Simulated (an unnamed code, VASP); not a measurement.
# Zr2NO2: VASP beside the unnamed code

Aim: how closely do two programs agree when they are given the same cell, functional and k mesh? Of the first pair: The structure shown is the start of the unnamed-code relaxation below; VASP solves that cell, so the two are compared at the walk's first step.

Program: the unnamed code. Level of theory: plane waves, with VASP 6.6.1 beside it; PBEsol. Results are calculated unless marked as measured.

### Step 1. The structure

The cell holds 5 atoms: 1 N, 2 Zr and 2 O. Cell: a = 3.227 Å, b = 3.227 Å, c = 32.600 Å, α = 90.0°, β = 90.0°, γ = 120.0°. Vacuum lies along c.

### Step 2. The unnamed code: relaxation, PBEsol

The unnamed code runs on its PAW soft_1 files.

The two programs are compared at the cell with which this relaxation starts, whose forces are those of its first step.

input.yaml

```yaml
crystal:
  lattice:
    - [3.2268897369, 0.0, 0.0]
    - [-1.6134448684, 2.7945684873, 0.0]
    - [0.0, 0.0, 32.6]
  atoms:
    - { symbol: "N", position: [0.0, 0.0, 0.3067484663] }
    - { symbol: Zr, position: [0.3333333333, 0.6666666667, 0.3479117014] }
    - { symbol: Zr, position: [0.6666666667, 0.3333333333, 0.2655852311] }
    - { symbol: O, position: [0.6666666667, 0.3333333333, 0.3778080387] }
    - { symbol: O, position: [0.3333333333, 0.6666666667, 0.2356888938] }
  periodic: [true, true, false]
kpoints:
  mp_grid: { grid: [12, 12, 1] }
hamiltonian:
  xc: pbesol
  pseudopotentials: { kind: paw, paw: { folder: soft_1 }, xc_functional: pbe }
scf:
  occupations: { method: gaussian, width: 0.1 }
output:
  forces: true
  stress: true
  eigenvalues: true
  write_density: true
  write_potential: true
  elf: true
  volumetric_format: npy
relax:
  adjacent_minimum: "off"
  f_tol: 0.005
  max_steps: 80
  cell: { stress_2d_tol: 0.02 }
```

On the command line:

```sh
dft run input.yaml --threads 4 --pin off --max-ram 16384MiB --backend cpu --events-out ev --progress --plain --runs-dir out
```

Some long numbers in the logs are rounded to 6 decimals here.

Log:

```text
Engine: dft, aarch64-unknown-linux-gnu
Pseudopotentials: kind: paw
Pseudopotential: N, paw, valence charge 5, recommended cutoff 420 eV (normal), soft_1/N.paw
Pseudopotential: Zr, paw, valence charge 12, recommended cutoff 420 eV (normal), soft_1/Zr.paw
Pseudopotential: O, paw, valence charge 6, recommended cutoff 420 eV (normal), soft_1/O.paw
Functional definition: PBEsol
  exchange = pbesol_x
  correlation = pbesol_c
Crystal: 5 atoms, lattice volume = 293.979 Å³
Basis set: ecut = 420 eV, 5845 PW (Γ), exchange–correlation on 48×48×450 points (8 copies of the dense FFT grid, shifted against one another)
Bands: 26, of which v1, the nominal top of the filled ones, is band 21 counted from 1 (20 counted from 0)
Symmetry: 12 space group operations
Space group: P-3m1 (ITA 164), of the structure as read, at distance tolerance 6.6e-5 Å
k-points: 19 of 144
Non-local potential: N, projectors of the file, l = 0: 2, l = 1: 2, l = 2: 1
Non-local potential: Zr, projectors of the file, l = 0: 3, l = 1: 2, l = 2: 2, l = 3: 1
Non-local potential: O, projectors of the file, l = 0: 2, l = 1: 2, l = 2: 1
PAW form: soft (Blöchl's): semilocal exchange-correlation on the pseudo side does not see the compensation charge
PAW frozen core: N, regenerated for the run's functional, and the local potential with it (the file was generated under x = pbe(κ = 0.804, μ = 0.219515), c = pbe(β = 0.066725))
PAW frozen core: Zr, regenerated for the run's functional, and the local potential with it (the file was generated under x = pbe(κ = 0.804, μ = 0.219515), c = pbe(β = 0.066725))
PAW frozen core: O, regenerated for the run's functional, and the local potential with it (the file was generated under x = pbe(κ = 0.804, μ = 0.219515), c = pbe(β = 0.066725))
PAW one-centre angular grid: N, 110 points (default); XC on 64 Gauss nodes
PAW one-centre angular grid: Zr, 590 points (default); XC on 64 Gauss nodes
PAW one-centre angular grid: O, 110 points (default); XC on 64 Gauss nodes
Initial density: superposition of atomic densities (neutral atoms: chi_scale 0, normalization atom)
Initial wavefunctions: pseudopotential atomic-orbital guess
Functional: x = pbesol(κ = 0.804, μ = 0.123457), c = pbesol(β = 0.046)
SCF iter   1: F=—  HF=-9770.929262 eV  |F-HF|=—  |Δ(HF+E_count)|=         —  Δρ=7.59e-2  dr2=2.01e1  ethr=3.10e-3  ⟨swp⟩=11.4  Hψ=3702  notcnv=0
preconditioner: auto → LDOS  [insulator: Δε(μ)=0.195 eV  Ē_g=12.202 eV  σ=0.100 eV  W_gap=0.74  n_scr=20 (ndim 8)  ℏωp=10.8 eV  f_vac=0.748  D(μ)=1.02/eV (n_scr^D=8)  ε∞_Penn≈1.8  β→1.0]
SCF iter   2: F=—  HF=-9771.884407 eV  |F-HF|=—  |Δ(HF+E_count)|=   9.55e-1  Δρ=1.01e-1  dr2=2.86e1  ethr=3.10e-3  ⟨swp⟩=7.2  Hψ=1851  notcnv=0  defer=22
SCF iter   3: F=—  HF=-9765.630848 eV  |F-HF|=—  |Δ(HF+E_count)|=    6.25e0  Δρ=1.52e-2  dr2=3.62e-1  ethr=3.10e-3  ⟨swp⟩=6.6  Hψ=1859  notcnv=0  defer=20
SCF iter   4: F=—  HF=-9765.572596 eV  |F-HF|=—  |Δ(HF+E_count)|=   5.83e-2  Δρ=3.40e-3  dr2=4.07e-2  ethr=8.83e-4  ⟨swp⟩=3.2  Hψ=1127  notcnv=0  defer=20
SCF iter   5: F=—  HF=-9765.562037 eV  |F-HF|=—  |Δ(HF+E_count)|=   1.06e-2  Δρ=1.11e-3  dr2=4.82e-3  ethr=9.93e-5  ⟨swp⟩=3.1  Hψ=1107  notcnv=0  defer=20
SCF iter   6: F=—  HF=-9765.561081 eV  |F-HF|=—  |Δ(HF+E_count)|=   9.56e-4  Δρ=2.44e-4  dr2=3.09e-4  ethr=1.18e-5  ⟨swp⟩=2.9  Hψ=1024  notcnv=0  defer=20
SCF iter   7: F=—  HF=-9765.560996 eV  |F-HF|=—  |Δ(HF+E_count)|=   8.49e-5  Δρ=7.55e-5  dr2=2.98e-5  ethr=7.53e-7  ⟨swp⟩=3.9  Hψ=1181  notcnv=0  defer=20
SCF iter   8: F=—  HF=-9765.560821 eV  |F-HF|=—  |Δ(HF+E_count)|=   1.75e-4  Δρ=4.81e-5  dr2=9.26e-6  ethr=7.26e-8  ⟨swp⟩=3.7  Hψ=1134  notcnv=0  defer=20
SCF iter   9: F=—  HF=-9765.560818 eV  |F-HF|=—  |Δ(HF+E_count)|=   2.92e-6  Δρ=7.71e-6  dr2=1.53e-7  ethr=2.26e-8  ⟨swp⟩=3.4  Hψ=1097  notcnv=0  defer=20
iter 10 did not close the SCF: its close was put off until two iterations running show no level that it waits for move by more than its bar (scf_convergence_deferred on its scf_iter line)
SCF iter  10: F=-9765.560819 eV  HF=-9765.560819 eV  |F-HF|=3.80e-8  |Δ(HF+E_count)|=   3.56e-7  Δρ=1.48e-6  dr2=3.55e-9  ethr=2.44e-10  ⟨swp⟩=30.9  Hψ=7050  notcnv=0
iter 11 did not close the SCF: its close was put off until two iterations running show no level that it waits for move by more than its bar (scf_convergence_deferred on its scf_iter line)
SCF iter  11: F=-9765.560819 eV  HF=-9765.560819 eV  |F-HF|=6.76e-9  |Δ(HF+E_count)|=   3.22e-8  Δρ=3.56e-7  dr2=2.92e-10  ethr=8.65e-12  ⟨swp⟩=10.9  Hψ=4270  notcnv=0
SCF iter  12: F=-9765.560819 eV  HF=-9765.560819 eV  |F-HF|=3.40e-10  |Δ(HF+E_count)|=   6.55e-9  Δρ=5.94e-8  dr2=9.16e-12  ethr=1.00e-12  ⟨swp⟩=10.2  Hψ=3995  notcnv=0
SCF 1 converged in 12 iterations: F = -9765.560819 eV  dr2 = 9.16e-12
[...]
Crystal: 5 atoms, lattice volume = 294.632 Å³
iter 1 solved again at ethr=8.68e-7 eV; its pass at ethr=3.10e-3 eV (dr2=3.56e-4 eV) is discarded
SCF iter   1: F=—  HF=-9765.561189 eV  |F-HF|=—  |Δ(HF+E_count)|=         —  Δρ=3.28e-4  dr2=3.27e-4  ethr=8.68e-7  ⟨swp⟩=3.5  Hψ=3740  notcnv=0
preconditioner: auto → LDOS  [metal: Δε(μ)=0.053 eV  Ē_g=10.197 eV  σ=0.100 eV  W_gap=0.28  n_scr=20 (ndim 8)  ℏωp=10.8 eV  f_vac=0.769  D(μ)=2.75/eV (n_scr^D=12)  β→1.0]
SCF iter   2: F=—  HF=-9765.561118 eV  |F-HF|=—  |Δ(HF+E_count)|=   7.05e-5  Δρ=1.64e-4  dr2=5.78e-5  ethr=7.98e-7  ⟨swp⟩=2.3  Hψ=746  notcnv=0
SCF iter   3: F=—  HF=-9765.561087 eV  |F-HF|=—  |Δ(HF+E_count)|=   3.09e-5  Δρ=3.85e-5  dr2=5.18e-6  ethr=1.41e-7  ⟨swp⟩=3.5  Hψ=948  notcnv=0
SCF iter   4: F=—  HF=-9765.561090 eV  |F-HF|=—  |Δ(HF+E_count)|=   2.20e-6  Δρ=7.70e-6  dr2=2.14e-7  ethr=1.26e-8  ⟨swp⟩=3.2  Hψ=916  notcnv=0
SCF iter   5: F=—  HF=-9765.560928 eV  |F-HF|=—  |Δ(HF+E_count)|=   1.61e-4  Δρ=1.89e-6  dr2=1.27e-8  ethr=5.22e-10  ⟨swp⟩=3.4  Hψ=1112  notcnv=0
SCF iter   6: F=—  HF=-9765.560928 eV  |F-HF|=—  |Δ(HF+E_count)|=   7.62e-8  Δρ=4.32e-7  dr2=5.23e-10  ethr=3.11e-11  ⟨swp⟩=3.7  Hψ=1108  notcnv=0
SCF iter   7: F=—  HF=-9765.560928 eV  |F-HF|=—  |Δ(HF+E_count)|=   5.83e-9  Δρ=1.09e-7  dr2=5.65e-11  ethr=1.27e-12  ⟨swp⟩=3.5  Hψ=1153  notcnv=0
SCF iter   8: F=—  HF=-9765.560928 eV  |F-HF|=—  |Δ(HF+E_count)|=  2.87e-10  Δρ=4.94e-8  dr2=5.86e-12  ethr=1.00e-12  ⟨swp⟩=2.2  Hψ=716  notcnv=0
SCF iter   9: F=-9765.560928 eV  HF=-9765.560928 eV  |F-HF|=5.46e-12  |Δ(HF+E_count)|=  4.55e-11  Δρ=9.93e-9  dr2=2.36e-13  ethr=1.00e-12  ⟨swp⟩=13.5  Hψ=3796  notcnv=0
SCF 4 converged in 9 iterations: F = -9765.560928 eV  dr2 = 2.36e-13
relax step   4: F+E_penalty+E_count = -9765.56092829 eV  Δ(F+E_penalty+E_count) = -3.485e-4 eV  max|allowed force component| = 3.121e-3 eV/Å  Δτ_max = 0.0042 Å  P = -0.061 N/m  Ω = 294.632 Å³  energy of the carried Pulay correction = -2.788e-4 eV  fix = [c, alpha, beta]  reactions: c -0.000 N/m  (9 SCF iters, accepted)
[...]
relax step   5: F+E_penalty+E_count = -9765.56099672 eV  Δ(F+E_penalty+E_count) = -6.844e-5 eV  max|allowed force component| = 4.655e-4 eV/Å  Δτ_max = 0.0009 Å  P = +0.002 N/m  Ω = 294.498 Å³  energy of the carried Pulay correction = -2.216e-4 eV  fix = [c, alpha, beta]  reactions: c +0.000 N/m  (5 SCF iters, dr2 threshold 4.32e-9 eV, accepted)
[...]
relax step   6: F+E_penalty+E_count = -9765.56119943 eV  Δ(F+E_penalty+E_count) = -2.027e-4 eV  max|allowed force component| = 4.736e-4 eV/Å  Δτ_max = 0.0000 Å  P = +0.007 N/m  Ω = 294.498 Å³  fix = [c, alpha, beta]  reactions: c +0.000 N/m  stress off target by 7.11e-3 N/m on what of the cell is left free  SCF on the basis re-selected at this cell (its energy is not comparable with the rows above)  (6 SCF iters)
basis re-selected at this cell: Δ(F+E_penalty+E_count) = -2.027e-4 eV, ΔP = +0.005 N/m vs the last step (what re-selecting the basis moved, of the pressure what is left beyond the Pulay correction that the steps carried, after the strain that the cell walked since its last selection, with what the two solves' SCF thresholds leave and, on support functions, any second-order correction that the steps lacked; it is no m [...]
SCF converged after 6 iterations
Free energy (F): -9765.561199 eV
Harris-Foulkes:  -9765.561199 eV  (|F-HF|=1.55e-10)
Internal energy: -9765.547436 eV  (E = F + TS)
E sigma→0 (E₀):  -9765.554318 eV
Entropy (-TS):   -0.013763 eV (-2.753 meV/atom)
Fermi energy:    -4.767593 eV
--- Per-component energies (eV) ---
  E_band       = -928.957662
  E_kinetic    = 1101.097859
  E_local      = -106433.305268  (includes V_loc(G=0)·N_el)
  E_nonlocal   = 289.172362
  E_hartree    = 52517.623433
  E_xc         = -510.784884
  E_vxc        = -625.291638  (∫ρ·V_xc dr)
  E_paw        = -6255.340634  (= ΣΔE_a)
  E_vpaw       = -295.880178  (= ΣTr[D̂ρ^β])
  E_aug_tail   = 0.002352  (compensation charges beyond the density's cutoff)
  E_ewald      = 49525.557227
  E_core_change = 0.430117  (= ΣΔE_core)
  E_smearing   = -0.013763  (= −TS)
  E_closure    = -0.000000  (closes the sum)
  Σ components = -9765.561199   (vs F -9765.561199, Δ=0.00e0)
--- Forces (eV/Å), atoms counted from 1 ---
  atom   1  N      0.00000000     0.00000000     0.00000000
  atom   2  Zr    -0.00000000     0.00000000    -0.00030232
  atom   3  Zr     0.00000000     0.00000000     0.00030232
  atom   4  O      0.00000000     0.00000000     0.00047364
  atom   5  O     -0.00000000    -0.00000000    -0.00047364
  max |Σ_I F_I| component: 1.16e-17 eV/Å
--- 2D stress c σ (N/m, compression-positive) ---
        0.007113      -0.000000       0.000000
       -0.000000       0.007113       0.000000
        0.000000       0.000000       0.000000
  P = ½ c Tr σ = 0.0071 N/m
--- Band table (eV; the first three rows and the last of 19) ---
  k-point 0: bands = [... 17 lower, -8.3208, -7.8441, -7.8441, -4.3164, -4.3164, -3.9692, -2.6369, -2.6369, ... 1 higher]
  k-point 1: bands = [... 17 lower, -8.2715, -8.1409, -8.0024, -4.3895, -4.0873, -3.9594, -2.5974, -2.4810, ... 1 higher]
  k-point 2: bands = [... 17 lower, -9.0567, -8.3220, -8.0064, -4.7728, -3.6296, -3.5862, -2.3904, -2.2621, ... 1 higher]
  k-point 18: bands = [... 17 lower, -9.4128, -8.9095, -8.9095, -3.8791, -3.2543, -3.2543, -2.1641, -1.6109, ... 1 higher]
--- Relaxed structure (5 steps of the walk, 4 accepted, 1 SCFs on fresh bases) ---
  F+E_penalty+E_count = -9765.56119943 eV   max|allowed force component| = 4.736e-4 eV/Å   (the final SCF, on the basis selected at the relaxed cell)
  cell:  # Å, volume = 294.4984 Å³
    - [3.229738, -2.889303844070033e-11, 0]
    - [-1.614869, 2.797036, 0]
    - [0, 0, 32.6]
  atoms:
    - { symbol: N, position: [0, 0, 0.30674846626] }
    - { symbol: Zr, position: [0.333333, 0.666667, 0.347912] }
    - { symbol: Zr, position: [0.666667, 0.333333, 0.265585] }
    - { symbol: O, position: [0.666667, 0.333333, 0.377627] }
    - { symbol: O, position: [0.333333, 0.666667, 0.235870] }
```

The job ended after 18 s (4 threads of Arm Neoverse V2, shared host; peak memory 0.67 GiB).

(Part 1 of 2 ends here.)

[Lines on the potential files, build, host, timing and source positions are cut from VASP's logs without a mark.]

[Logs are printed without paths, hosts, clocks, repeated set-up lines and the standing remarks that a program may print on its own settings, such as how far it seeks lower states.]

[Hosts, paths, dates, database ids (printed as entryN), source tags and the programs' standing remarks are cut or masked in the printed files.]
